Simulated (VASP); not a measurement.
Set up this calculation in VASP 6.6.1, as the native input.

```
Task                   : relaxation of cell and atoms
Functional             : PBE
Potentials or basis    : VASP PAW PBE potentials, release 64 (Na_pv, P, S)
Cutoff                 : 600 eV
k mesh                 : 10 × 10 × 4
Occupations            : gaussian, width 0.1 eV
Spin                   : no spin polarisation
Dipole correction      : no
Further INCAR settings : ALGO = Normal; EDIFF = 1e-06; IBRION = 2; EDIFFG = -0.01; NSW = 100; ISIF = 3
```

The structure of NaPS lies in POSCAR:

```
NaPS
1.0
    3.5782960925      0.0000000000      0.0000000000
    0.0000000000      3.5782960925      0.0000000000
    0.0000000000      0.0000000000      9.4553414722
Na P S
2 2 2
Direct
    0.0000000000      0.5000000000      0.0000000000
    0.5000000000      0.0000000000      0.5000000000
    0.0000000000      0.0000000000      0.7500000000
    0.0000000000      0.0000000000      0.2500000000
    0.5000000000      0.5000000000      0.2500000000
    0.5000000000      0.5000000000      0.7500000000
```

One way to write it, as run:

INCAR

```
SYSTEM = NaPS
  PREC = Accurate
  ENCUT = 600
  EDIFF = 1E-6
  ISMEAR = 0
  SIGMA = 0.1
  LREAL = .FALSE.
  LASPH = .TRUE.
  NELM = 100
  ALGO = Normal
  ISIF = 3
  LWAVE = .FALSE.
  LCHARG = .FALSE.
  GGA = PE
  IBRION = 2
  NSW = 100
  EDIFFG = -0.01
```

KPOINTS

```
Automatic mesh
0
G
  10 10 4
  0 0 0
```

Potentials or basis: VASP PAW PBE potentials, release 64 (Na_pv, P, S).

The run is started by

```bash
$ cat potpaw_PBE.64/Na_pv/POTCAR potpaw_PBE.64/P/POTCAR potpaw_PBE.64/S/POTCAR > POTCAR
$ mpirun -np 1 vasp_std > vasp.out
```

Results of the run:

The relaxed volume is 20.10 Å³/atom and the relaxed cell is a = 3.572 Å, b = 3.572 Å, c = 9.452 Å, α = 90.00°, β = 90.00°, γ = 90.00°. The space group after relaxing (to 0.05 Å) is P4_2/mmc (No. 131) and the energy gained by relaxing is 0.1 meV/atom. The ionic steps are 2. The pressure after relaxing is 0.0 GPa.

It took 100 s on 1 thread of AMD EPYC 9R45 96-Core Processor (Zen 5), on a shared host, peak memory 0.35 GiB.

A closer look at the VASP input:

The output of the VASP run above holds a warning:

```
Your highest band is occupied at some k-points! Unless you are
performing a calculation for an insulator or semiconductor, without
unoccupied bands, you have included TOO FEW BANDS!! Please increase
the parameter NBANDS in file INCAR to ensure that the highest band
is unoccupied at all k-points. It is always recommended to include
a few unoccupied bands to accelerate the convergence of
molecular-dynamics runs (even for insulators or semiconductors),
since the presence of unoccupied bands improves wavefunction
prediction and helps to suppress 'band-crossings'.
```

With 22 bands the highest one wasn't always empty. A run without an empty band can't tell whether further states should be occupied, and if they should, its results are off.

So the calculation was run again with this line in the INCAR, all else as before:

```
NBANDS = 31
```

The warning no longer appears.

|  | first run | second run |
| --- | --- | --- |
| relaxed volume per atom (Å³) | 20.10 | 20.10 |
| relaxed length of the first cell vector (Å) | 3.572 | 3.572 |
| relaxed length of the third cell vector (Å) | 9.452 | 9.452 |

Here the values hardly move, which could only be known by checking.

Both runs used VASP 6.6.1, the later one in a build with local bug fixes. The second took 199 s on one core of an Intel Xeon 6975P-C, on a shared host.
